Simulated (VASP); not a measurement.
# HfO2 (Fm-3m) in VASP: G0W0 quasiparticle levels with PBE

Aim: the G0W0 quasiparticle levels of HfO2 with PBE.

Program: VASP 6.6.1. These are calculated values, not measurements. Logs are shortened: lines on timing, memory, paths and dates and some standing lists are left out, and cuts for length are marked.

## Step 1: The cell of the first run

Symmetry: Fm-3m, No. 225, cubic system. The conventional cell has a = 5.058 Å, b = 5.058 Å, c = 5.058 Å, α = 90.00°, β = 90.00°, γ = 90.00°. Within 2.9 Å of Hf (site symmetry m-3m) lie 8 O at 2.19 Å. Within 2.9 Å of O (site symmetry -43m) lie 4 Hf at 2.19 Å and 6 O at 2.53 Å.

## Step 2: G0W0 quasiparticle levels, PBE

Contents of POSCAR:

```
HfO2
1.0
    0.0000000000      2.5291823194      2.5291823194
    2.5291823194      0.0000000000      2.5291823194
    2.5291823194      2.5291823194      0.0000000000
Hf O
1 2
Direct
    0.0000000000      0.0000000000      0.0000000000
    0.2500000000      0.2500000000      0.2500000000
    0.7500000000      0.7500000000      0.7500000000
```

Contents of INCAR.step1:

```
SYSTEM = HfO2
  PREC = Accurate
  ENCUT = 500
  EDIFF = 1E-8
  ISMEAR = 0
  SIGMA = 0.01
  LREAL = .FALSE.
  LASPH = .TRUE.
  NELM = 60
  ALGO = Normal
  LWAVE = .TRUE.
  LCHARG = .FALSE.
  GGA = PE
```

Contents of INCAR.step2:

```
SYSTEM = HfO2
  PREC = Accurate
  ENCUT = 500
  EDIFF = 1E-8
  ISMEAR = 0
  SIGMA = 0.01
  LREAL = .FALSE.
  LASPH = .TRUE.
  NELM = 1
  ALGO = Exact
  LWAVE = .TRUE.
  LCHARG = .FALSE.
  GGA = PE
  NBANDS = 52
  LOPTICS = .TRUE.
  ISTART = 1
```

Contents of INCAR.step3:

```
SYSTEM = HfO2
  PREC = Accurate
  ENCUT = 500
  EDIFF = 1E-8
  ISMEAR = 0
  SIGMA = 0.01
  LREAL = .FALSE.
  LASPH = .TRUE.
  ALGO = EVGW0
  LWAVE = .FALSE.
  LCHARG = .FALSE.
  GGA = PE
  NELMGW = 1
  NBANDS = 52
  ENCUTGW = 60.0
  NOMEGA = 48
  PRECFOCK = Fast
  ISTART = 1
  NBANDSGW = 20
```

Contents of KPOINTS:

```
Automatic mesh
0
G
  4 4 4
  0 0 0
```

Potentials or basis: VASP PAW PBE potentials, release 64 (Hf_sv_GW, O_GW).

Launch:

```bash
$ cat potpaw_PBE.64/Hf_sv_GW/POTCAR potpaw_PBE.64/O_GW/POTCAR > POTCAR
$ cp INCAR.step1 INCAR
$ mpirun -np 1 vasp_std > vasp.out
$ cp INCAR.step2 INCAR
$ mpirun -np 1 vasp_std > vasp.out
$ cp INCAR.step3 INCAR
$ mpirun -np 1 vasp_std > vasp.out
```

OUTCAR:

```text
SYSTEM = HfO2
   PREC = Accurate
   ENCUT = 500
   EDIFF = 1E-8
   ISMEAR = 0
   LREAL = .FALSE.
   LASPH = .TRUE.
   GGA = PE
   NELMGW = 1
   ENCUTGW = 60.0
   PRECFOCK = Fast
   ISTART = 1

 ion  position               nearest neighbor table
   1  0.000  0.000  0.000-   3 2.19   3 2.19   3 2.19   2 2.19   2 2.19   2 2.19   3 2.19   2 2.19

   2  0.250  0.250  0.250-   1 2.19   1 2.19   1 2.19   1 2.19
   3  0.750  0.750  0.750-   1 2.19   1 2.19   1 2.19   1 2.19

  LATTYP: Found a face centered cubic cell.
 ALAT       =     5.0583646388

  Lattice vectors:

 A1 = (   0.0000000000,   2.5291823194,   2.5291823194)
 A2 = (   2.5291823194,   0.0000000000,   2.5291823194)
 A3 = (   2.5291823194,   2.5291823194,   0.0000000000)

Analysis of symmetry for initial positions (statically):
=====================================================================
 Subroutine PRICEL returns:
 Original cell was already a primitive cell.

 Routine SETGRP: Setting up the symmetry group for a
 face centered cubic supercell.

 Subroutine GETGRP returns: Found 48 space group operations
 (whereof 48 operations were pure point group operations)
 out of a pool of 48 trial point group operations.

The static configuration has the point symmetry O_h .

Analysis of symmetry for dynamics (positions and initial velocities):
=====================================================================
 Subroutine PRICEL returns:
 Original cell was already a primitive cell.

 Routine SETGRP: Setting up the symmetry group for a
 face centered cubic supercell.

 Subroutine GETGRP returns: Found 48 space group operations
 (whereof 48 operations were pure point group operations)
 out of a pool of 48 trial point group operations.

The dynamic configuration has the point symmetry O_h .

 Subroutine INISYM returns: Found 48 space group operations
 (whereof 48 operations are pure point group operations),
 and found     1 'primitive' translations

----------------------------------------------------------------------------------------

                                     Primitive cell

  volume of cell :      32.3572

  direct lattice vectors                    reciprocal lattice vectors
     0.000000000  2.529182319  2.529182319    -0.197692351  0.197692351  0.197692351
     2.529182319  0.000000000  2.529182319     0.197692351 -0.197692351  0.197692351
     2.529182319  2.529182319  0.000000000     0.197692351  0.197692351 -0.197692351

  length of vectors
     3.576803938  3.576803938  3.576803938     0.342413197  0.342413197  0.342413197

  position of ions in fractional coordinates (direct lattice)
     0.000000000  0.000000000  0.000000000
     0.250000000  0.250000000  0.250000000
     0.750000000  0.750000000  0.750000000

  ion indices of the primitive-cell ions
   primitive index   ion index
                 1           1
                 2           2
                 3           3

----------------------------------------------------------------------------------------

 KPOINTS: Automatic mesh

Automatic generation of k-mesh.
 Grid dimensions read from file:
 generate k-points for:    4    4    4

 Generating k-lattice:

  Cartesian coordinates                     Fractional coordinates (reciprocal lattice)
    -0.049423088  0.049423088  0.049423088     0.250000000  0.000000000  0.000000000
     0.049423088 -0.049423088  0.049423088     0.000000000  0.250000000  0.000000000
     0.049423088  0.049423088 -0.049423088     0.000000000  0.000000000  0.250000000

  Length of vectors
     0.085603299  0.085603299  0.085603299

  Shift w.r.t. Gamma in fractional coordinates (k-lattice)
     0.000000000  0.000000000  0.000000000

 Subroutine IBZKPT returns following result:
 ===========================================

 Found      8 irreducible k-points:

 Following reciprocal coordinates:
            Coordinates               Weight
  0.000000  0.000000  0.000000      1.000000
  0.250000  0.000000  0.000000      8.000000
  0.500000  0.000000  0.000000      4.000000
  0.250000  0.250000  0.000000      6.000000
  0.500000  0.250000  0.000000     24.000000
 -0.250000  0.250000  0.000000     12.000000
  0.500000  0.500000  0.000000      3.000000
 -0.250000  0.500000  0.250000      6.000000
   k-points           NKPTS =      8   k-points in BZ     NKDIM =     64   number of bands    NBANDS=     52
   number of dos      NEDOS =    301   number of ions     NIONS =      3
   total plane-waves  NPLWV =  21952
   dimension x,y,z NGX =    28 NGY =   28 NGZ =   28
   dimension x,y,z NGXF=    56 NGYF=   56 NGZF=   56
   ions per type =               1   2
   NGX,Y,Z   is equivalent  to a cutoff of  13.01, 13.01, 13.01 a.u.
   NGXF,Y,Z  is equivalent  to a cutoff of  26.03, 26.03, 26.03 a.u.
 SYSTEM =  HfO2
   PREC   = accura    normal or accurate (medium, high low for compatibility)
   ISTART =      1    job   : 0-new  1-cont  2-samecut
   ICHARG =      0    charge: 1-file 2-atom 10-const
   ISPIN  =      1    spin polarized calculation?
   LNONCOLLINEAR =      F non collinear calculations
   LSORBIT =      F    spin-orbit coupling
   LASPH  =      T    aspherical Exc in radial PAW
   ENCUT  =  500.0 eV  36.75 Ry    6.06 a.u.   6.52  6.52  6.52*2*pi/ulx,y,z
   NELM   =     60;   NELMIN=  2; NELMDL=  0     # of ELM steps
   EDIFF  = 0.1E-07   stopping-criterion for ELM
   LREAL  =      F    real-space projection
   EDIFFG = 0.1E-06   stopping-criterion for IOM
   NSW    =      0    number of steps for IOM
   IBRION =     -1    ionic relax: 0-MD 1-quasi-New 2-CG
   NFREE  =      0    steps in history (QN), initial steepest desc. (CG)
   ISIF   =      0    stress and relaxation
   ISYM   =      3    0-nonsym 1-usesym 2-fastsym
   POTIM  = 0.5000    time-step for ionic-motion
   TEBEG  =    0.0;   TEEND  =   0.0 temperature during run
   PSTRESS=    0.0 pullay stress
   NELECT =      24.0000    total number of electrons
   NUPDOWN=      -1.0000    fix difference up-down
   EMIN   =  10.00;   EMAX   =-10.00  energy-range for DOS
   EFERMI =   0.00;   METHOD = LEGACY
   ISMEAR =     0;   SIGMA  =   0.01  broadening in eV -4-tet -1-fermi 0-gaus
   EFERMI_NEDOS =   21; number of points for ismear=-14 and -15
   IALGO  =     38    algorithm
   IMIX   =      4    mixing-type and parameters
     AMIX     =   0.40;   BMIX     =  1.00
     AMIX_MAG =   1.60;   BMIX_MAG =  1.00
  volume/ion in A,a.u.               =      10.79        72.79
  Fermi-wavevector in a.u.,A,eV,Ry     =   1.481910  2.800403 29.879166  2.196057
  Thomas-Fermi vector in A             =   2.595761
   LORBIT       =      0    0 simple, 1 ext, 2 COOP (PROOUT), +10 PAW based schemes
   GGA     = PE    functional components
   LHFCALC =     T    Hartree Fock is set to
   PRECFOCK=fast      Normal, Fast or Accurate (Low or Medium for compatibility)
   ENCUT4O =  -1.0   cutoff for four orbital integrals eV
   NKREDX  =     1    reduce k-point grid by
   NKREDY  =     1    reduce k-point grid by
   NKREDZ  =     1    reduce k-point grid by
   AEXX    =    1.0000 exact exchange contribution
   HFSCREEN=    0.0000 screening length (either q_TF or 0.3 A-1)
   HFSCREENC=   0.0000 screening length for correlation (either q_TF or 0.3 A-1)
   ENCUTFOCK=  -1.0 apply spherical cutoff to Coloumb kernel
   IVDW    =     0    specifies the selected vdW correction
   LEPSILON=     F    determine dielectric tensor
   LRPA    =     F    only Hartree local field effects (RPA)
   LRPAFORCE           =     F    calculate RPA forces
   ENCUTGW             =  60.0    cutoff for response function in eV
   ENCUTGWSOFT         =  48.0    soft cutoff for Coulomb kernel in GW response function in eV
   ENCUTLF             =  -1.0    cutoff for local field effects
   NELMGW              =     1    number of iterations in solving QP/BSE equation
   NELMHF              =     1    number of iterations in the inner HF iteration
   NKREDLFX            =     1    NKREDLFY  =   1   NKREDLFZ  =   1
 non-spin polarized calculation
 Gauss-broadening in eV      SIGMA  =   0.01
  energy-cutoff  :      500.00
  volume of cell :       32.36
 maximum number of plane-waves:       869
 NGX is ok and might be reduce to    28
  NGX = 16; NGY = 16; NGZ = 16
   NGX = 13   NGY = 13   NGZ = 13
 maximum number of plane-waves:        40
 NGX is ok and might be reduce to    10

 QP shifts <psi_nk| G(iteration)W_0 |psi_nk>: iteration 1
 for sc-GW calculations column KS-energies equals QP-energies in previous step
 and V_xc(KS)=  KS-energies - (<T + V_ion + V_H > + <T+V_H+V_ion>^1  + <V_x>^1)

 k-point   1 :       0.0000    0.0000    0.0000
  band No.  KS-energies  QP-energies   sigma(KS)   V_xc(KS)     V^pw_x(r,r')   Z            occupation Imag(sigma)

      1     -54.0972     -56.3362     -24.1095     -20.6396     -35.0659       0.6453       2.0000       1.7960
      2     -22.5633     -24.6665     -22.0373     -19.3339     -28.0515       0.7780       2.0000       0.6659
      3     -22.5633     -24.6665     -22.0373     -19.3339     -28.0515       0.7780       2.0000       0.6659
      4     -22.5633     -24.6665     -22.0373     -19.3339     -28.0515       0.7780       2.0000       0.6659
      5     -11.7552     -13.8552     -21.4508     -18.5346     -30.3609       0.7201       2.0000       1.4802
      6      -8.6489     -10.9042     -23.7207     -20.7255     -32.0627       0.7530       2.0000       1.1967
[... 12 lines left out ...]
     19      21.2480      22.1425      -9.1692     -10.2398      -4.2969       0.8356       0.0000      -0.4564
     20      21.2480      22.1425      -9.1692     -10.2398      -4.2969       0.8356       0.0000      -0.4564

 k-point   2 :       0.2500    0.0000    0.0000
  band No.  KS-energies  QP-energies   sigma(KS)   V_xc(KS)     V^pw_x(r,r')   Z            occupation Imag(sigma)

      1     -54.0899     -56.3389     -24.1150     -20.6445     -35.0654       0.6480       2.0000       1.7914
      2     -22.7968     -24.8752     -21.8750     -19.1691     -28.1330       0.7681       2.0000       0.8001
      3     -22.5886     -24.6979     -22.0278     -19.3163     -28.0617       0.7779       2.0000       0.6831
      4     -22.5886     -24.6979     -22.0278     -19.3163     -28.0617       0.7779       2.0000       0.6831
      5     -11.0436     -13.1834     -21.9312     -19.0049     -30.5733       0.7312       2.0000       1.3833
      6      -9.1893     -11.4101     -23.2628     -20.3012     -31.6578       0.7499       2.0000       1.2371
[... 12 lines left out ...]
     19      19.7772      20.6929     -11.1062     -12.2221      -6.2206       0.8206       0.0000      -0.4598
     20      23.2083      24.3286      -9.6991     -11.0500      -4.6115       0.8293       0.0000      -0.5591

 k-point   3 :       0.5000    0.0000    0.0000
  band No.  KS-energies  QP-energies   sigma(KS)   V_xc(KS)     V^pw_x(r,r')   Z            occupation Imag(sigma)

      1     -54.0828     -56.3390     -24.1199     -20.6499     -35.0648       0.6502       2.0000       1.7866
      2     -23.0134     -25.0792     -21.7346     -19.0273     -28.2029       0.7631       2.0000       0.9195
      3     -22.6148     -24.7234     -22.0189     -19.2980     -28.0731       0.7750       2.0000       0.7006
      4     -22.6148     -24.7234     -22.0189     -19.2980     -28.0731       0.7750       2.0000       0.7006
      5     -10.5235     -12.6572     -22.2797     -19.3576     -30.9681       0.7302       2.0000       1.3652
      6      -9.3754     -11.5902     -23.2008     -20.2615     -31.3558       0.7535       2.0000       1.1880
[... 12 lines left out ...]
     19      19.7177      20.8159     -13.1661     -14.5174      -8.2897       0.8127       0.0000      -0.4730
     20      26.3018      27.8660     -11.0070     -12.9051      -5.5916       0.8241       0.0000      -0.6876
[... 73 lines left out ...]
 k-point   7 :       0.5000    0.5000    0.0000
  band No.  KS-energies  QP-energies   sigma(KS)   V_xc(KS)     V^pw_x(r,r')   Z            occupation Imag(sigma)

      1     -54.0780     -56.3680     -24.1231     -20.6531     -35.0642       0.6599       2.0000       1.7833
      2     -23.0395     -25.0812     -21.7096     -19.0331     -28.2316       0.7629       2.0000       0.9234
      3     -22.6903     -24.8092     -21.9811     -19.2376     -28.0908       0.7723       2.0000       0.7517
      4     -22.6903     -24.8092     -21.9811     -19.2376     -28.0908       0.7723       2.0000       0.7517
      5     -10.0087     -12.1586     -22.6991     -19.7758     -31.3118       0.7354       2.0000       1.3122
      6      -9.5495     -11.7493     -23.1300     -20.2053     -31.2446       0.7522       2.0000       1.1802
[... 12 lines left out ...]
     19      20.9286      22.0035     -11.9458     -13.2717      -6.7927       0.8107       0.0000      -0.5936
     20      22.1130      23.1974     -11.3271     -12.6408      -5.9906       0.8254       0.0000      -0.8170

 k-point   8 :      -0.2500    0.5000    0.2500
  band No.  KS-energies  QP-energies   sigma(KS)   V_xc(KS)     V^pw_x(r,r')   Z            occupation Imag(sigma)

      1     -54.0780     -56.3745     -24.1232     -20.6528     -35.0644       0.6617       2.0000       1.7835
      2     -22.8684     -24.9466     -21.8389     -19.1309     -28.1654       0.7674       2.0000       0.8399
      3     -22.8684     -24.9466     -21.8389     -19.1309     -28.1654       0.7674       2.0000       0.8399
      4     -22.6927     -24.8076     -21.9760     -19.2334     -28.0859       0.7711       2.0000       0.7511
      5      -9.7727     -11.9429     -22.9245     -19.9984     -31.2763       0.7417       2.0000       1.2428
      6      -9.7727     -11.9429     -22.9245     -19.9984     -31.2763       0.7417       2.0000       1.2428
[... 12 lines left out ...]
     19      21.2871      22.3139     -12.9863     -14.2431      -7.8595       0.8171       0.0000      -0.5789
     20      23.1026      24.5069     -11.6046     -13.3301      -6.2420       0.8139       0.0000      -0.6441
```

It took 49 s on 1 thread of Intel Xeon 6975P-C (Granite Rapids), shared host; peak memory 0.27 GiB.

Results:

- Band gap on the k mesh, mean-field level: 3.81 eV, direct
- Quasiparticle gap: 5.09 eV
- Least direct quasiparticle gap: 5.09 eV

Caveat: the k points lie up to 0.54 Å⁻¹ apart; screening cutoff and mesh are small and nothing is extrapolated, so the quasiparticle values aren't converged; spin-orbit coupling is left out, which moves the levels of the heavy elements. A k mesh can miss the band edges.

Refining the calculation:

There is a fault in the input of the VASP run above. The frequency grid, with NOMEGA = 48 and OMEGAMAX left to VASP, is too coarse. By default VASP stretches the grid to reach the deepest valence level, and Hf_sv_GW holds deep semicore states, so few points are left for the transitions near the gap.

The run was repeated with these lines in the INCAR, all else as before:

```
NOMEGA = 96
OMEGAMAX = 30
```

A third run, with NOMEGA = 192, tests whether that is enough.

|  | first run | second run | third run |
| --- | --- | --- | --- |
| quasiparticle gap (eV) | 5.09 | 4.99 | 4.98 |

The coarse grid made the gap 0.10 eV wider than the second run's. Refining further moves it by only 0.01 eV, so about 4.98 eV is the value to keep from these settings. The k mesh, the bands and the response cutoff are unchanged, so this says nothing about their convergence.

All runs used VASP 6.6.1, the later ones in a build with local bug fixes that don't change this comparison. The second took 81 s on one core of an Intel Xeon Platinum 8259CL, on a shared host.
